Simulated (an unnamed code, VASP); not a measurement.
# AlRh (Al-Rh stack, (111) layers): VASP beside the unnamed code, part 2 of 2

Wanted: the spread between two codes on one cell, functional and k mesh. The cell is taken from a series of runs on this material, whose earlier steps may have relaxed, scaled, displaced or heated it; both programs get it as it stands. Other levels of theory on this material are compared in a session of their own.

VASP 6.6.1 and the unnamed code.

So far: The starting structure; VASP: zone-centre phonons, PBEsol.

## (3) the unnamed code: zone-centre phonons, PBEsol

Level of this step: the unnamed code beside VASP: Kohn-Sham DFT, plane waves, PBEsol (unnamed code).

The unnamed code runs on its PAW soft_1 files.

The same cell, functional, mesh and smearing now go to the unnamed code, which takes its cutoff from its data sets.

input.yaml reads:

```yaml
crystal:
  lattice:
    - [2.7095700878, -2.911e-06, 0.0]
    - [-1.3547825229, 2.3465579848, 0.0]
    - [0.0, 0.0, 28.1878614963]
  atoms:
    - { symbol: Al, position: [0.0, 0.0, 0.1997398737] }
    - { symbol: Rh, position: [0.3333333333, 0.6666666667, 0.2683314626] }
  periodic: [true, true, false]
kpoints:
  mp_grid: { grid: [6, 6, 1] }
hamiltonian:
  xc: pbesol
  pseudopotentials: { kind: paw, paw: { folder: soft_1 }, xc_functional: pbe }
scf:
  occupations: { method: methfessel_paxton, width: 0.2 }
output:
  eigenvalues: true
phonons:
  method: dfpt
  qmesh: [2, 2, 1]
  temperatures: { t_max: 1000, t_step: 50 }
  qpath:
    path:
      - [0.0, 0.0, 0.0]
      - [0.5, 0.0, 0.0]
      - [0.33333333, 0.33333333, 0.0]
      - [0.0, 0.0, 0.0]
    npoints: 10
```

Command:

```sh
$ dft run input.yaml --threads 4 --pin off --max-ram 12288MiB --backend cpu --events-out ev --progress --plain --runs-dir out
```

Numbers of over 12 decimals in the logs are rounded to 6 here.

The log of the run:

```text
Engine: dft, aarch64-unknown-linux-gnu
Pseudopotentials: kind: paw
Pseudopotential: Al, paw, valence charge 3, recommended cutoff 420 eV (normal), soft_1/Al.paw
Pseudopotential: Rh, paw, valence charge 17, recommended cutoff 420 eV (normal), soft_1/Rh.paw
Functional definition: PBEsol
  exchange = pbesol_x
  correlation = pbesol_c
Crystal: 2 atoms, lattice volume = 179.223 Å³
Basis set: ecut = 420 eV, 3545 PW (Γ), exchange–correlation on 40×40×384 points (8 copies of the dense FFT grid, shifted against one another)
Bands: 14, of which v1, the nominal top of the filled ones, is band 10 counted from 1 (9 counted from 0)
Symmetry: 6 space group operations
k-points: 7 of 36 (time reversal used)
Non-local potential: Al, projectors of the file, l = 0: 2, l = 1: 2, l = 2: 1
Non-local potential: Rh, projectors of the file, l = 0: 3, l = 1: 2, l = 2: 2, l = 3: 1
PAW form: soft (Blöchl's): semilocal exchange-correlation on the pseudo side does not see the compensation charge
PAW frozen core: Al, regenerated for the run's functional, and the local potential with it (the file was generated under x = pbe(κ = 0.804, μ = 0.219515), c = pbe(β = 0.066725))
PAW frozen core: Rh, regenerated for the run's functional, and the local potential with it (the file was generated under x = pbe(κ = 0.804, μ = 0.219515), c = pbe(β = 0.066725))
PAW one-centre angular grid: Al, 110 points (default); XC on 64 Gauss nodes
PAW one-centre angular grid: Rh, 590 points (default); XC on 64 Gauss nodes
Initial density: superposition of atomic densities (neutral atoms: chi_scale 0, normalization atom)
Initial wavefunctions: pseudopotential atomic-orbital guess
Functional: x = pbesol(κ = 0.804, μ = 0.123457), c = pbesol(β = 0.046)
SCF iter   1: F=—  HF=-6863.795560 eV  |F-HF|=—  |Δ(HF+E_count)|=         —  Δρ=3.92e-2  dr2=5.90e0  ethr=3.10e-3  ⟨swp⟩=13.3  Hψ=1048  notcnv=0
preconditioner: auto → LDOS  [insulator: Δε(μ)=0.189 eV  Ē_g=7.307 eV  σ=0.200 eV  W_gap=0.69  n_scr=16 (ndim 8)  ℏωp=9.6 eV  f_vac=0.753  D(μ)=3.63/eV (n_scr^D=16)  ε∞_Penn≈2.7  β→1.0]
SCF iter   2: F=—  HF=-6864.267592 eV  |F-HF|=—  |Δ(HF+E_count)|=   4.72e-1  S|Δr|=    0.00e0  Δρ=4.35e-2  dr2=1.08e1  ethr=3.10e-3  ⟨swp⟩=5.1  Hψ=388  notcnv=0
SCF iter   3: F=—  HF=-6862.728378 eV  |F-HF|=—  |Δ(HF+E_count)|=    1.54e0  S|Δr|=    0.00e0  Δρ=1.03e-2  dr2=5.19e-1  ethr=3.10e-3  ⟨swp⟩=4.1  Hψ=358  notcnv=0  defer=1
SCF iter   4: F=—  HF=-6862.684617 eV  |F-HF|=—  |Δ(HF+E_count)|=   4.38e-2  S|Δr|=    0.00e0  Δρ=2.85e-3  dr2=1.57e-2  ethr=2.60e-3  ⟨swp⟩=2.9  Hψ=199  notcnv=0  defer=1
SCF iter   5: F=—  HF=-6862.684450 eV  |F-HF|=—  |Δ(HF+E_count)|=   1.66e-4  S|Δr|=    0.00e0  Δρ=1.02e-3  dr2=4.46e-3  ethr=7.87e-5  ⟨swp⟩=3.9  Hψ=257  notcnv=0
SCF iter   6: F=—  HF=-6862.684409 eV  |F-HF|=—  |Δ(HF+E_count)|=   4.18e-5  S|Δr|=    0.00e0  Δρ=4.39e-4  dr2=4.07e-4  ethr=2.23e-5  ⟨swp⟩=2.1  Hψ=130  notcnv=0
SCF iter   7: F=—  HF=-6862.684399 eV  |F-HF|=—  |Δ(HF+E_count)|=   9.59e-6  S|Δr|=    0.00e0  Δρ=1.42e-4  dr2=3.40e-5  ethr=2.04e-6  ⟨swp⟩=3.4  Hψ=189  notcnv=0
SCF iter   8: F=—  HF=-6862.684412 eV  |F-HF|=—  |Δ(HF+E_count)|=   1.32e-5  S|Δr|=    0.00e0  Δρ=5.14e-5  dr2=2.16e-5  ethr=1.70e-7  ⟨swp⟩=3.3  Hψ=213  notcnv=0
SCF iter   9: F=—  HF=-6862.684421 eV  |F-HF|=—  |Δ(HF+E_count)|=   8.90e-6  S|Δr|=    0.00e0  Δρ=3.75e-5  dr2=9.39e-6  ethr=1.08e-7  ⟨swp⟩=1.4  Hψ=109  notcnv=0
SCF iter  10: F=—  HF=-6862.684418 eV  |F-HF|=—  |Δ(HF+E_count)|=   2.51e-6  S|Δr|=    0.00e0  Δρ=1.27e-5  dr2=6.51e-7  ethr=4.69e-8  ⟨swp⟩=2.7  Hψ=151  notcnv=0
SCF iter  11: F=—  HF=-6862.684477 eV  |F-HF|=—  |Δ(HF+E_count)|=   5.84e-5  S|Δr|=    0.00e0  Δρ=4.77e-6  dr2=1.77e-7  ethr=3.25e-9  ⟨swp⟩=3.3  Hψ=210  notcnv=0
SCF iter  12: F=—  HF=-6862.684477 eV  |F-HF|=—  |Δ(HF+E_count)|=   5.66e-8  S|Δr|=    0.00e0  Δρ=2.86e-6  dr2=2.68e-8  ethr=8.86e-10  ⟨swp⟩=2.3  Hψ=150  notcnv=0
SCF iter  13: F=—  HF=-6862.684477 eV  |F-HF|=—  |Δ(HF+E_count)|=   4.20e-8  S|Δr|=    0.00e0  Δρ=1.61e-6  dr2=1.81e-8  ethr=1.34e-10  ⟨swp⟩=3.4  Hψ=202  notcnv=0
SCF iter  14: F=—  HF=-6862.684477 eV  |F-HF|=—  |Δ(HF+E_count)|=   3.29e-9  S|Δr|=    0.00e0  Δρ=2.72e-7  dr2=3.18e-10  ethr=9.03e-11  ⟨swp⟩=3.1  Hψ=161  notcnv=0
SCF iter  15: F=—  HF=-6862.684477 eV  |F-HF|=—  |Δ(HF+E_count)|=  7.40e-10  S|Δr|=    0.00e0  Δρ=8.01e-8  dr2=2.28e-11  ethr=1.59e-12  ⟨swp⟩=4.0  Hψ=238  notcnv=0
SCF iter  16: F=-6862.684477 eV  HF=-6862.684477 eV  |F-HF|=2.00e-11  |Δ(HF+E_count)|=   1.04e-9  S|Δr|=    0.00e0  Δρ=3.80e-8  dr2=3.47e-12  ethr=1.00e-12  ⟨swp⟩=13.9  Hψ=778  notcnv=0
SCF 1 converged in 16 iterations: F = -6862.684477 eV  dr2 = 3.47e-12
  greatest PAW one-centre occupation: 0.999 electrons in one spin orbital (limit 2), on the Rh atom at site 1 (counted from 0), in its partial waves of l = 0
phonons: the bands overlap, so this run is a metal and interpolates without the dipole-dipole term. If the crystal is really an insulator or semiconductor, its LO-TO splitting is missing
NSCF: frozen V_eff on 7 k-points
WARN: eigensolver did not converge in 6 slots of this pass, the one above among them; of largest residual over every band (k=1): 1 band(s) unlocked (lowest unlocked band 13, counted from 0; max residual 1.12e-3 eV among the unlocked bands, 1.12e-3 eV over every band); of lowest unlocked band (k=0): band 13
NSCF: frozen V_eff on 20 k-points
DFPT response loops at q = (0, 0, 0) (fractional): preconditioner auto → none (partly filled bands, converged f_vac=0.768); β = 0.50; Broyden in place of MSR1
NSCF: frozen V_eff on 40 k-points
DFPT response loops at q = (0, -0.5, 0) (fractional): mixed as the last ones told, above
SCF converged after 16 iterations
Stability not checked: this state was not tested for a lower state beside it, because cold or Methfessel-Paxton smearing, or corrected tetrahedra, fill the levels in a way that the test cannot read (fill_not_monotonic; see scf.lower_state_search)
Free energy (F): -6862.684477 eV
Harris-Foulkes:  -6862.684477 eV  (|F-HF|=2.00e-11)
Internal energy: -6862.658915 eV  (E = F + TS)
E sigma→0 (E₀):  -6862.678086 eV
Entropy (-TS):   -0.025562 eV (-12.781 meV/atom)
Fermi energy:    -4.924908 eV
--- Per-component energies (eV) ---
  E_band       = -565.398494
  E_kinetic    = 561.725008
  E_local      = -36762.359011  (includes V_loc(G=0)·N_el)
  E_nonlocal   = 312.284786
  E_hartree    = 17949.546866
  E_xc         = -237.519698
  E_vxc        = -281.253906  (∫ρ·V_xc dr)
  E_paw        = -3998.091725  (= ΣΔE_a)
  E_vpaw       = -294.889410  (= ΣTr[D̂ρ^β])
  E_aug_tail   = 0.000147  (compensation charges beyond the density's cutoff)
  E_ewald      = 15311.459372
  E_core_change = 0.295340  (= ΣΔE_core)
  E_smearing   = -0.025562  (= −TS)
  E_closure    = 0.000000  (closes the sum)
  Σ components = -6862.684477   (vs F -6862.684477, Δ=0.00e0)
--- Band table (eV; the first three rows and the last of 7) ---
  k-point 0: bands = [... 6 lower, -7.2755, -7.2421, -7.2421, -5.1731, -5.1731, -4.8209, -0.8811, 0.0875]
  k-point 1: bands = [... 6 lower, -7.6738, -6.8720, -6.5717, -6.5591, -5.3637, -3.2310, -0.1070, 0.8342]
  k-point 2: bands = [... 6 lower, -8.0222, -6.2809, -5.7672, -5.3478, -4.8890, -1.9505, -0.2125, 2.1336]
  k-point 6: bands = [... 6 lower, -7.6332, -7.2482, -7.2225, -3.9989, -3.6432, -2.2507, 1.6465, 2.2930]
--- Phonons (Γ-DFPT): 4 representative perturbations + reference (Σ response iterations 25) ---
  ASR residual: 8.553e-5 → 0.000e0 eV/Å²; symmetrization residual: 4.731e-6 eV/Å²
  ASR residual per site (eV/Å²): 1.25e-5 8.55e-5
  Γ frequencies (cm⁻¹): 0.00 0.00 0.00 144.71 144.71 296.85
--- Phonons (arbitrary-q DFPT): 2 irreducible q on the 2×2×1 mesh ---
  q = [0.0000, 0.0000, 0.0000] (star 1, of the zone-centre solve; hermiticity 9.39e-7, symmetrization 3.41e-7): -0.00 -0.00 0.00 144.71 144.71 296.85
  q = [0.0000, -0.5000, 0.0000] (star 3, 6 solved perturbations in 106 linear systems a pass and spin channel, the states on 20 of 36 k-point pairs; hermiticity 1.09e-6, symmetrization 5.63e-7): 52.32 113.80 131.38 246.33 257.49 390.57
  sum rule: each row above includes the acoustic sum rule's correction from the zone centre's row sums; it moved no ω² by more than (0.48 cm⁻¹)²
  mesh force constants: q→R imaginary residual 3.31e-17; ASR residual 8.553e-5 → 0.000e0 eV/Å²; symmetrization residual 6.217e-15 eV/Å²
  interpolated dispersion: 31 rows × 6 modes
  density of states and harmonic sums: on the 26×26×1 q-mesh, interpolated from the force constants of a 2×2×1 supercell (no non-analytic term)
  largest difference from the sums on the solved wave vectors: F 1.08e-1 eV, S 1.51e-4 and C_V 4.36e-5 eV/K
  zero-point energy: 0.066916 eV/cell   skipped modes (ω ≤ 0): 21, of them read as no rigid motion or as one in doubt: 18 (2.396e-1 modes/cell left out, lowest -29.88 cm⁻¹)   left out of the sums: 4.07e-2 of the cell's modes: C_V's classical limit lies that fraction below 3 k_B per atom; for a crystal, a wire or a layer, F and S can be off by more, and a phonons.interpolated_qmesh denser along its periods is the remedy for the sampling
```

Run time: 17 s. Hardware: 4 threads of Arm Neoverse V1, shared host; peak memory 0.67 GiB.

## (4) Comparison

Known differences besides the potentials themselves: the unnamed code cuts the interaction across the vacuum, VASP repeats the sheet with a dipole correction (LDIPOL); VASP's run holds the zone centre alone; the data sets hold 20 valence electrons in the unnamed code (on its PAW soft_1 files) and 18 in VASP; the cutoff is 420 eV in the unnamed code and 500 eV in VASP; the unnamed code makes its cores anew for this functional, VASP keeps those of its PBE data sets. Total energies have different zeros and are not compared.

Both answers:

| quantity | unnamed code | VASP | difference |
| --- | --- | --- | --- |
| frequency 1 of the sorted lists (cm⁻¹) | 0.0 | -329.5 | +329.5 |

That frequency is where the two lists differ most. Here are all the zone-centre modes by rising frequency (cm⁻¹; imaginary ones negative). Three are rigid translations and should lie at zero:

| program | modes |
| --- | --- |
| unnamed code | 0.0, 0.0, 0.0, 144.7, 144.7, 296.9 |
| VASP | -329.5, -0.1, -0.1, 145.9, 145.9, 479.9 |

Not compared: the zone-centre modes one by one (VASP has an acoustic mode far from zero). Where the cell holds vacuum, a pressure given here is an average over it and none of the material.

## (5) What came out

```yaml
difference_in_frequency_1_of_the_sorted_lists_zone_centre_phonons_pbesol: 329 cm⁻¹
```

What this shows: The difference in frequency 1 of the sorted lists is 329 cm⁻¹ (zone-centre phonons, PBEsol). The data sets hold unlike numbers of valence electrons (20 in the unnamed code and 18 in VASP), so part of the differences may come from the potentials. What causes the difference of the zone-centre phonons, PBEsol pair stays open here. 7 further pairs of this series are not shown here. How closely two codes agree says nothing of how well the functional describes the real material.

## Going back: the dipole correction in a response run

The run discussed here is from an earlier part, so its input isn't shown above.

The input of VASP's phonon run of AlRh at PBEsol combines linear response (IBRION = 8) with the dipole correction (LDIPOL). VASP doesn't warn of that, but in this version the combination can spoil the modes that move atoms along the normal. The modes show it: a free slab can be moved in any direction at no cost, so three of them must be zero, yet only two lie within 10 cm⁻¹ of zero.

The rerun leaves the dipole correction out. Changes to INCAR:

```diff
-LDIPOL = .TRUE.
-IDIPOL = 3
-DIPOL = 0.5 0.5 0.234
-LVHAR = .TRUE.
```

Before and after:

| run | LDIPOL |
| --- | --- |
| first run | on |
| rerun | off |
| finite displacements | on |

The modes in cm⁻¹, with imaginary ones negative and each column sorted, so that a row need not be the same vibration throughout:

| no. | first run | rerun | finite displacements | unnamed code, unchanged |
| --- | --- | --- | --- | --- |
| 1 | -329.5 | -0.1 | -0.1 | 0.0 |
| 2 | -0.1 | -0.1 | -0.1 | 0.0 |
| 3 | -0.1 | 0.0 | 0.0 | 0.0 |
| 4 | 145.9 | 145.9 | 145.9 | 144.7 |
| 5 | 145.9 | 145.9 | 145.9 | 144.7 |
| 6 | 479.9 | 299.6 | 299.6 | 296.9 |

Finite displacements (IBRION = 6) are an independent check, and do work with the dipole correction. Row by row, the rerun and that check differ by at most 0.1 cm⁻¹. The first run was on 2 MPI ranks of AMD EPYC 9R45 (Zen 5), shared host. The new runs used another build of VASP 6.6.1, on 2 MPI ranks of AMD EPYC (Zen 3) in a virtual machine, shared host.

Row by row, the first run and the rerun differ most at no. 1 (-329.5 against -0.1 cm⁻¹) and no. 6 (479.9 against 299.6 cm⁻¹). Row by row, the rerun and the unnamed code differ by at most 2.8 cm⁻¹. The new values replace the first ones. The other numbers above are still those of the first settings.

[Lines on the potential files, build, host, timing and source positions are cut from VASP's logs without a mark.]

[Logs are printed without paths, hosts, clocks, repeated set-up lines and the standing remarks that a program may print on its own settings, such as how far it seeks lower states.]

[Hosts, paths, dates, database ids (printed as entryN), source tags and the programs' standing remarks are cut or masked in the printed files.]

[VASP runs that did not converge can be left out without a line of their own.]
